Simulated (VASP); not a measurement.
# MgO: single point with LDA

The system is MgO.

```
CELL_PARAMETERS angstrom
2.93802 0.00000 0.00000
-1.46901 2.54440 0.00000
0.00000 0.00000 2.63948
ATOMIC_POSITIONS crystal
Mg 0.00000 0.00000 0.00000
O 0.33333 0.66667 0.50000
```

This cell differs from its parent crystal: strain +0.000 along x and y, -0.015 along z.

| Item | Value |
| --- | --- |
| Program | VASP 6.6.1 |
| Task | single point |
| Functional | LDA |
| Potentials or basis | VASP PAW LDA potentials, release 64 (Mg_sv, O) |
| Cutoff | 600 eV |
| k mesh | 9 × 9 × 8 |
| Occupations | gaussian, width 0.05 eV |
| Spin | no spin polarisation |

```yaml
Pressure: -7.0 GPa
Band_gap_on_the_k_mesh: 2.99 eV, indirect (least direct gap 3.37 eV)
```

Stress tensor (GPa, compression positive):
```
-9.49  0.00  0.00
 0.00 -9.49  0.00
 0.00  0.00 -1.98
```

Levels at points of the mesh, in eV from the valence-band top:
| k point | band 6 | band 7 | band 8 | band 9 | band 10 | band 11 |
| --- | --- | --- | --- | --- | --- | --- |
| (0.00, 0.00, 0.00) | -0.81 | -0.81 | -0.38 | 2.99 | 11.65 | 15.10 |
| (0.00, 0.00, 0.50) | -5.55 | -0.25 | -0.25 | 8.08 | 9.00 | 17.25 |

It took 12 s on 1 thread of AMD EPYC 9R45 96-Core Processor (Zen 5), with other jobs on the host, peak memory 0.1 GiB.

Caveat: the cell differs from its parent crystal (strain +0.000 along x and y, -0.015 along z); the cutoff is under 1.25 times the usual one of these potentials, so pressure, stress and relaxed cells hold a basis-set (Pulay) error. A k mesh can miss the band edges.

Refining the calculation:

There is a fault in the input of the VASP run above. ENCUT = 600 eV leaves little margin over the default cutoff (ENMAX) of the Mg_sv potential. An incomplete basis shows most in the stress, where it acts as a false pressure (Pulay stress), and so also in a relaxed cell. The usual choice for stresses is about 1.3 times the largest ENMAX.

So the calculation was run again with this line in the INCAR, all else as before:

```
ENCUT = 650
```

|  | first run | second run |
| --- | --- | --- |
| pressure (GPa) | -6.99 | -7.32 |
| gap on the k mesh (eV) | 2.99 | 2.99 |

With the change the pressure falls by 0.33 GPa. As far as this setting goes, the second run's values are the better ones. The other settings and the input cell are as before, and weren't tested.

Both runs used VASP 6.6.1, the later one in a build with local bug fixes that don't change this comparison. The second took 6.9 s on one core of an Intel Xeon 6975P-C, on a shared host.

The calculation was started with:

```sh
cat potpaw_LDA.64/Mg_sv/POTCAR potpaw_LDA.64/O/POTCAR > POTCAR
mpirun -np 1 vasp_std > vasp.out
```
